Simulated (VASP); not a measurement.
# Fe9Co7 (Pm-3m) in VASP: single point with r2SCAN

Aim: the single point of Fe9Co7 with r2SCAN.

All numbers are computed with VASP 6.6.1; they aren't measurements. Logs are shortened: lines on timing, memory, paths and dates and some standing lists are left out, and cuts for length are marked.

## (1) The cell of the first run

The structure is cubic, space group Pm-3m (No. 221). The conventional cell has a = 5.674 Å, b = 5.674 Å, c = 5.674 Å, α = 90.00°, β = 90.00°, γ = 90.00°. Fe (site symmetry 3m) has 7 Co at 2.45 to 2.46 Å and 7 Fe at 2.46 to 2.84 Å within 3.2 Å. Within 3.2 Å of Fe (site symmetry m-3m) lie 8 Fe at 2.46 Å and 6 Co at 2.84 Å. Within 3.2 Å of Co (site symmetry 4/mmm) lie 8 Fe at 2.46 Å and 6 Co at 2.84 Å. Co (site symmetry 4/mmm) has 10 Fe at 2.46 to 2.84 Å and 4 Co at 2.84 Å within 3.2 Å. Co (site symmetry m-3m) has 8 Fe at 2.45 Å and 6 Co at 2.84 Å within 3.2 Å.

## (2) Single point, r2SCAN, collinear spin, ferromagnetic start

File POSCAR:

```
Fe9Co7
1.0
    5.6743833188      0.0000000000      0.0000000000
    0.0000000000      5.6743833188      0.0000000000
    0.0000000000      0.0000000000      5.6743833188
Fe Co
9 7
Direct
    0.7496068022      0.7496068022      0.7496068022
    0.2503931978      0.7496068022      0.7496068022
    0.2503931978      0.2503931978      0.2503931978
    0.7496068022      0.2503931978      0.7496068022
    0.7496068022      0.7496068022      0.2503931978
    0.7496068022      0.2503931978      0.2503931978
    0.2503931978      0.2503931978      0.7496068022
    0.2503931978      0.7496068022      0.2503931978
    0.0000000000      0.0000000000      0.0000000000
    0.0000000000      0.5000000000      0.5000000000
    0.5000000000      0.0000000000      0.0000000000
    0.5000000000      0.5000000000      0.0000000000
    0.5000000000      0.0000000000      0.5000000000
    0.0000000000      0.0000000000      0.5000000000
    0.5000000000      0.5000000000      0.5000000000
    0.0000000000      0.5000000000      0.0000000000
```

File INCAR.step1:

```
PREC = Accurate
ENCUT = 660
ISMEAR = 0
SIGMA = 0.1
LREAL = F
LASPH = T
NELM = 200
ISPIN = 2
MAGMOM = 3.34 3.34 3.34 3.34 3.34 3.34 3.34 3.34 2.91 2.12 2.13 2.12 2.12 2.13 2.13 2.13
LMAXMIX = 4
NBANDS = 86
GGA = PE
ALGO = Normal
EDIFF = 1E-5
LWAVE = T
LCHARG = F
GGA_COMPAT = F
KPAR = 4
```

File INCAR.step2:

```
PREC = Accurate
ENCUT = 660
EDIFF = 1E-6
ISMEAR = 0
SIGMA = 0.1
LREAL = F
LASPH = T
NELM = 200
ALGO = Normal
ISIF = 2
LWAVE = F
LCHARG = F
ISPIN = 2
MAGMOM = 3.34 3.34 3.34 3.34 3.34 3.34 3.34 3.34 2.91 2.12 2.13 2.12 2.12 2.13 2.13 2.13
LORBIT = 11
LMAXMIX = 4
METAGGA = R2SCAN
LMIXTAU = T
NBANDS = 86
ISTART = 1
GGA_COMPAT = F
KPAR = 4
```

File KPOINTS:

```
regular mesh
0
Gamma
  6 6 6
```

Potentials or basis: VASP PAW PBE potentials, release 64 (Fe, Co).

Started as:

```console
$ cat potpaw_PBE.64/Fe/POTCAR potpaw_PBE.64/Co/POTCAR > POTCAR
$ cp INCAR.step1 INCAR
$ mpirun -np 4 vasp_std > vasp.out
$ cp INCAR.step2 INCAR
$ mpirun -np 4 vasp_std > vasp.out
```

OUTCAR:

```text
PREC = Accurate
   ENCUT = 660
   EDIFF = 1E-6
   ISMEAR = 0
   LREAL = F
   LASPH = T
   NELM = 200
   ISIF = 2
   ISPIN = 2
   LORBIT = 11
   METAGGA = R2SCAN
   ISTART = 1

 ion  position               nearest neighbor table
   1  0.750  0.750  0.750-  15 2.45  12 2.46  13 2.46  10 2.46  14 2.46  11 2.46  16 2.46   9 2.46
                             5 2.83   2 2.83   4 2.83   5 2.84   2 2.84   4 2.84
   2  0.250  0.750  0.750-  15 2.45  12 2.46  13 2.46  10 2.46  14 2.46  11 2.46  16 2.46   9 2.46
                             8 2.83   1 2.83   7 2.83   8 2.84   7 2.84   1 2.84
   3  0.250  0.250  0.250-  15 2.45  12 2.46  13 2.46  10 2.46  14 2.46  11 2.46  16 2.46   9 2.46
                             8 2.83   6 2.83   7 2.83   7 2.84   8 2.84   6 2.84
   4  0.750  0.250  0.750-  15 2.45  12 2.46  13 2.46  10 2.46  14 2.46  11 2.46  16 2.46   9 2.46
                             7 2.83   1 2.83   6 2.83   6 2.84   7 2.84   1 2.84
   5  0.750  0.750  0.250-  15 2.45  12 2.46  13 2.46  10 2.46  14 2.46  11 2.46  16 2.46   9 2.46
                             8 2.83   1 2.83   6 2.83   6 2.84   8 2.84   1 2.84
   6  0.750  0.250  0.250-  15 2.45  12 2.46  13 2.46  10 2.46  14 2.46  11 2.46  16 2.46   9 2.46
                             5 2.83   3 2.83   4 2.83   3 2.84   4 2.84   5 2.84
   7  0.250  0.250  0.750-  15 2.45  12 2.46  13 2.46  10 2.46  14 2.46  11 2.46  16 2.46   9 2.46
                             4 2.83   2 2.83   3 2.83   3 2.84   2 2.84   4 2.84
   8  0.250  0.750  0.250-  15 2.45  12 2.46  13 2.46  10 2.46  14 2.46  11 2.46  16 2.46   9 2.46
                             5 2.83   2 2.83   3 2.83   3 2.84   2 2.84   5 2.84
   9  0.000  0.000  0.000-   1 2.46   2 2.46   3 2.46   4 2.46   5 2.46   6 2.46   7 2.46   8 2.46
                            11 2.84  14 2.84  16 2.84  14 2.84  16 2.84  11 2.84
  10  0.000  0.500  0.500-   1 2.46   2 2.46   3 2.46   4 2.46   5 2.46   6 2.46   7 2.46   8 2.46
                            14 2.84  15 2.84  16 2.84  16 2.84  14 2.84  15 2.84
  11  0.500  0.000  0.000-   1 2.46   2 2.46   3 2.46   4 2.46   5 2.46   6 2.46   7 2.46   8 2.46
                             9 2.84  12 2.84  13 2.84  13 2.84  12 2.84   9 2.84
  12  0.500  0.500  0.000-   1 2.46   2 2.46   3 2.46   4 2.46   5 2.46   6 2.46   7 2.46   8 2.46
                            11 2.84  15 2.84  16 2.84  15 2.84  11 2.84  16 2.84
  13  0.500  0.000  0.500-   1 2.46   2 2.46   3 2.46   4 2.46   5 2.46   6 2.46   7 2.46   8 2.46
                            11 2.84  14 2.84  15 2.84  11 2.84  15 2.84  14 2.84
  14  0.000  0.000  0.500-   1 2.46   2 2.46   3 2.46   4 2.46   5 2.46   6 2.46   7 2.46   8 2.46
                             9 2.84  10 2.84  13 2.84   9 2.84  10 2.84  13 2.84
  15  0.500  0.500  0.500-   1 2.45   2 2.45   3 2.45   4 2.45   5 2.45   6 2.45   7 2.45   8 2.45
                            10 2.84  12 2.84  13 2.84  12 2.84  13 2.84  10 2.84
  16  0.000  0.500  0.000-   1 2.46   2 2.46   3 2.46   4 2.46   5 2.46   6 2.46   7 2.46   8 2.46
                             9 2.84  10 2.84  12 2.84  10 2.84   9 2.84  12 2.84

  LATTYP: Found a simple cubic cell.
 ALAT       =     5.6743833188

  Lattice vectors:

 A1 = (   5.6743833188,   0.0000000000,   0.0000000000)
 A2 = (   0.0000000000,   5.6743833188,   0.0000000000)
 A3 = (   0.0000000000,   0.0000000000,   5.6743833188)

Analysis of symmetry for initial positions (statically):
=====================================================================
 Subroutine PRICEL returns:
 Original cell was already a primitive cell.

 Routine SETGRP: Setting up the symmetry group for a
 simple cubic supercell.

 Subroutine GETGRP returns: Found 48 space group operations
 (whereof 48 operations were pure point group operations)
 out of a pool of 48 trial point group operations.

The static configuration has the point symmetry O_h .

Analysis of symmetry for dynamics (positions and initial velocities):
=====================================================================
 Subroutine PRICEL returns:
 Original cell was already a primitive cell.

 Routine SETGRP: Setting up the symmetry group for a
 simple cubic supercell.

 Subroutine GETGRP returns: Found 48 space group operations
 (whereof 48 operations were pure point group operations)
 out of a pool of 48 trial point group operations.

The dynamic configuration has the point symmetry O_h .

Analysis of structural, dynamic, and magnetic symmetry:
=====================================================================
 Subroutine PRICEL returns:
 Original cell was already a primitive cell.

 Routine SETGRP: Setting up the symmetry group for a
 simple cubic supercell.

 Subroutine GETGRP returns: Found 48 space group operations
 (whereof 48 operations were pure point group operations)
 out of a pool of 48 trial point group operations.

The overall configuration has the point symmetry O_h .

 Subroutine INISYM returns: Found 48 space group operations
 (whereof 48 operations are pure point group operations),
 and found     1 'primitive' translations

----------------------------------------------------------------------------------------

                                     Primitive cell

  volume of cell :     182.7073

  direct lattice vectors                    reciprocal lattice vectors
     5.674383319  0.000000000  0.000000000     0.176230604  0.000000000  0.000000000
     0.000000000  5.674383319  0.000000000     0.000000000  0.176230604  0.000000000
[... 93 lines left out ...]
   dimension x,y,z NGX =    48 NGY =   48 NGZ =   48
   dimension x,y,z NGXF=    96 NGYF=   96 NGZF=   96
   ions per type =               9   7
   NGX,Y,Z   is equivalent  to a cutoff of  14.06, 14.06, 14.06 a.u.
   NGXF,Y,Z  is equivalent  to a cutoff of  28.13, 28.13, 28.13 a.u.
 SYSTEM =  unknown system
   PREC   = accura    normal or accurate (medium, high low for compatibility)
   ISTART =      1    job   : 0-new  1-cont  2-samecut
   ICHARG =      0    charge: 1-file 2-atom 10-const
   ISPIN  =      2    spin polarized calculation?
   LNONCOLLINEAR =      F non collinear calculations
   LSORBIT =      F    spin-orbit coupling
   LASPH  =      T    aspherical Exc in radial PAW
   ENCUT  =  660.0 eV  48.51 Ry    6.96 a.u.  11.89 11.89 11.89*2*pi/ulx,y,z
   NELM   =    200;   NELMIN=  2; NELMDL=  0     # of ELM steps
   EDIFF  = 0.1E-05   stopping-criterion for ELM
   LREAL  =      F    real-space projection
   EDIFFG = 0.1E-04   stopping-criterion for IOM
   NSW    =      0    number of steps for IOM
   IBRION =     -1    ionic relax: 0-MD 1-quasi-New 2-CG
   NFREE  =      0    steps in history (QN), initial steepest desc. (CG)
   ISIF   =      2    stress and relaxation
   ISYM   =      2    0-nonsym 1-usesym 2-fastsym
   POTIM  = 0.5000    time-step for ionic-motion
   TEBEG  =    0.0;   TEEND  =   0.0 temperature during run
   PSTRESS=    0.0 pullay stress
   NELECT =     135.0000    total number of electrons
   NUPDOWN=      -1.0000    fix difference up-down
   EMIN   =  10.00;   EMAX   =-10.00  energy-range for DOS
   EFERMI =   0.00;   METHOD = LEGACY
   ISMEAR =     0;   SIGMA  =   0.10  broadening in eV -4-tet -1-fermi 0-gaus
   EFERMI_NEDOS =   21; number of points for ismear=-14 and -15
   IALGO  =     38    algorithm
   IMIX   =      4    mixing-type and parameters
     AMIX     =   0.40;   BMIX     =  1.00
     AMIX_MAG =   1.60;   BMIX_MAG =  1.00
  volume/ion in A,a.u.               =      11.42        77.06
  Fermi-wavevector in a.u.,A,eV,Ry     =   1.480019  2.796831 29.802984  2.190458
  Thomas-Fermi vector in A             =   2.594105
   LORBIT       =     11    0 simple, 1 ext, 2 COOP (PROOUT), +10 PAW based schemes
   METAGGA = R2SCAN    functional components
   LHFCALC =     F    Hartree Fock is set to
   AEXX    =    0.0000 exact exchange contribution
   IVDW    =     0    specifies the selected vdW correction
   LEPSILON=     F    determine dielectric tensor
   LRPA    =     F    only Hartree local field effects (RPA)
 spin polarized calculation
 Gauss-broadening in eV      SIGMA  =   0.10
  energy-cutoff  :      660.00
  volume of cell :      182.71
 maximum number of plane-waves:      7088
 NGX is ok and might be reduce to    48
   NGX = 23   NGY = 23   NGZ = 23

 number of electron     135.0000018 magnetization      36.7806745

 Free energy of the ion-electron system (eV)
  ---------------------------------------------------
  ext. energy  EPLUGINS =         0.00000000
  ---------------------------------------------------
  free energy    TOTEN  =      -224.69611661 eV

  energy without entropy =     -224.66730351  energy(sigma->0) =     -224.68171006

 E-fermi :   8.2010     XC(G=0): -14.2631

 val. band max:        8.1865442236   @ k =   0.3333   0.1667   0.1667
 cond. band min:       8.2245648165   @ k =   0.3333   0.1667   0.1667
 fundamental gap:      0.0380205928
 Fermi energy:         8.2009586491

 spin component 1

 k-point     1 :       0.0000    0.0000    0.0000
  band No.  band energies     occupation
      1      -1.3870      1.00000
      2       1.7479      1.00000
      3       1.7480      1.00000
      4       1.8004      1.00000
      5       1.8787      1.00000
      6       1.8787      1.00000
[... 1629 lines left out ...]
     78       6.0633      1.00000
     79       6.0633      1.00000
 Fermi energy:         8.2009586491

 spin component 2

 k-point     1 :       0.0000    0.0000    0.0000
  band No.  band energies     occupation
      1      -1.9888      1.00000
      2       2.4794      1.00000
      3       2.4795      1.00000
      4       2.6057      1.00000
      5       2.6576      1.00000
      6       2.6577      1.00000
[... 1629 lines left out ...]
     78       9.4022      0.00000
     79       9.4023      0.00000
 [bands above 79 left out]

------------------------ aborting loop because EDIFF is reached ----------------------------------------

  FORCE on cell =-STRESS in cart. coord.  units (eV):
  Direction    XX          YY          ZZ          XY          YZ          ZX
  --------------------------------------------------------------------------------------
  -------------------------------------------------------------------------------------
  Total       -2.6420320     -2.6420320     -2.6420320     -0.0000000     -0.0000000      0.0000000
  in kB      -23.1682186    -23.1682186    -23.1682186     -0.0000000     -0.0000000      0.0000000
  external PRESSURE =     -23.1682186 kB  Pullay stress =       0.0000000 kB

 VOLUME and BASIS-vectors are now :
 -----------------------------------------------------------------------------
  energy-cutoff  :      660.00
  volume of cell :      182.71
      direct lattice vectors                 reciprocal lattice vectors
     5.674383319  0.000000000  0.000000000     0.176230604  0.000000000  0.000000000
     0.000000000  5.674383319  0.000000000     0.000000000  0.176230604  0.000000000
     0.000000000  0.000000000  5.674383319     0.000000000  0.000000000  0.176230604

 POSITION                                       TOTAL-FORCE (eV/Angst)
 -----------------------------------------------------------------------------------
      4.25356      4.25356      4.25356         0.028128      0.028128      0.028128
      1.42083      4.25356      4.25356        -0.028128      0.028128      0.028128
      1.42083      1.42083      1.42083        -0.028128     -0.028128     -0.028128
      4.25356      1.42083      4.25356         0.028128     -0.028128      0.028128
      4.25356      4.25356      1.42083         0.028128      0.028128     -0.028128
      4.25356      1.42083      1.42083         0.028128     -0.028128     -0.028128
[... 8 lines left out ...]
      2.83719      2.83719      2.83719        -0.000000      0.000000      0.000000
      0.00000      2.83719      0.00000        -0.000000      0.000000      0.000000
 -----------------------------------------------------------------------------------
    total drift:                                0.000000      0.000000      0.000000

  FREE ENERGIE OF THE ION-ELECTRON SYSTEM (eV)
  ---------------------------------------------------
  free  energy   TOTEN  =      -224.6961166141 eV

  energy  without entropy=     -224.6673035142  energy(sigma->0) =     -224.68171006

 total charge

# of ion       s       p       d       tot
------------------------------------------
    1        0.481   0.563   6.129   7.172
    2        0.481   0.563   6.129   7.172
    3        0.481   0.563   6.129   7.172
    4        0.481   0.563   6.129   7.172
    5        0.481   0.563   6.129   7.172
    6        0.481   0.563   6.129   7.172
[... 8 lines left out ...]
   15        0.505   0.551   7.235   8.291
   16        0.505   0.552   7.227   8.284
--------------------------------------------------
tot          7.857   8.904 105.927 122.689

 magnetization (x)

# of ion       s       p       d       tot
------------------------------------------
    1        0.002  -0.093   2.961   2.870
    2        0.002  -0.093   2.961   2.870
    3        0.002  -0.093   2.961   2.870
    4        0.002  -0.093   2.961   2.870
    5        0.002  -0.093   2.961   2.870
    6        0.002  -0.093   2.961   2.870
[... 8 lines left out ...]
   15       -0.013  -0.108   1.897   1.776
   16       -0.017  -0.112   1.909   1.780
--------------------------------------------------
tot         -0.097  -1.620  39.559  37.843
```

Run time: 59 min. Hardware: 4 MPI ranks of Intel Xeon Platinum 8559C (Emerald Rapids), shared host; peak memory 0.9 GiB.

Results:

```
Free energy                                           : -224.6961 eV
Pressure                                              : -2.3 GPa
Largest force                                         : 0.049 eV/Å
Net moment                                            : 36.78 μB per cell
Site moments                                          : Fe +2.87, +2.45 (equal values listed once); Co +1.77, +1.78 (equal values listed once) μB
Valence electrons inside the program's atomic spheres : Fe 7.17, 7.30 (equal values listed once); Co 8.29, 8.28 (equal values listed once)
```

Forces on the atoms (eV/Å):
```
Fe   0.028  0.028  0.028
Fe  -0.028  0.028  0.028
Fe  -0.028 -0.028 -0.028
Fe   0.028 -0.028  0.028
Fe   0.028  0.028 -0.028
Fe   0.028 -0.028 -0.028
Fe  -0.028 -0.028  0.028
Fe  -0.028  0.028 -0.028
Fe   0.000  0.000  0.000
Co   0.000  0.000  0.000
Co   0.000  0.000  0.000
Co   0.000  0.000  0.000
Co   0.000  0.000  0.000
Co   0.000  0.000  0.000
Co   0.000  0.000  0.000
Co   0.000  0.000  0.000
```

Caveat: the highest band isn't always empty, so the run may have too few bands; the PAW data sets were made with another functional, which shifts forces and pressure a little.

Follow-up:

There is a warning in the output of the VASP run above:

```
Your highest band is occupied at some k-points! Unless you are
performing a calculation for an insulator or semiconductor, without
unoccupied bands, you have included TOO FEW BANDS!! Please increase
the parameter NBANDS in file INCAR to ensure that the highest band
is unoccupied at all k-points. It is always recommended to include
a few unoccupied bands to accelerate the convergence of
molecular-dynamics runs (even for insulators or semiconductors),
since the presence of unoccupied bands improves wavefunction
prediction and helps to suppress 'band-crossings'.
```

With 86 bands the highest one wasn't always empty. A run without an empty band can't tell whether further states should be occupied, and if they should, its results are off.

So the calculation was run again with this line in the INCAR, and nothing else changed:

```
NBANDS = 121
```

The warning no longer appears.

|  | first run | second run |
| --- | --- | --- |
| energy per atom, σ → 0 (eV) | -14.0426 | -14.0691 |
| pressure (GPa) | -2.32 | -0.34 |
| size of the cell's net moment (μB) | 36.78 | 38.41 |
| largest force on an atom, counting any that are held fixed (eV/Å) | 0.049 | 0.002 |

With the change the net moment rises by 1.63 μB and the energy per atom falls by 0.0265 eV. As far as this setting goes, the second run's values are the better ones. The other settings and the input cell are as before, and weren't tested.

Both runs used VASP 6.6.1, the later one in a build with local bug fixes that don't change this comparison. The second took 75 min on one core of an Intel Xeon 6975P-C, on a shared host.
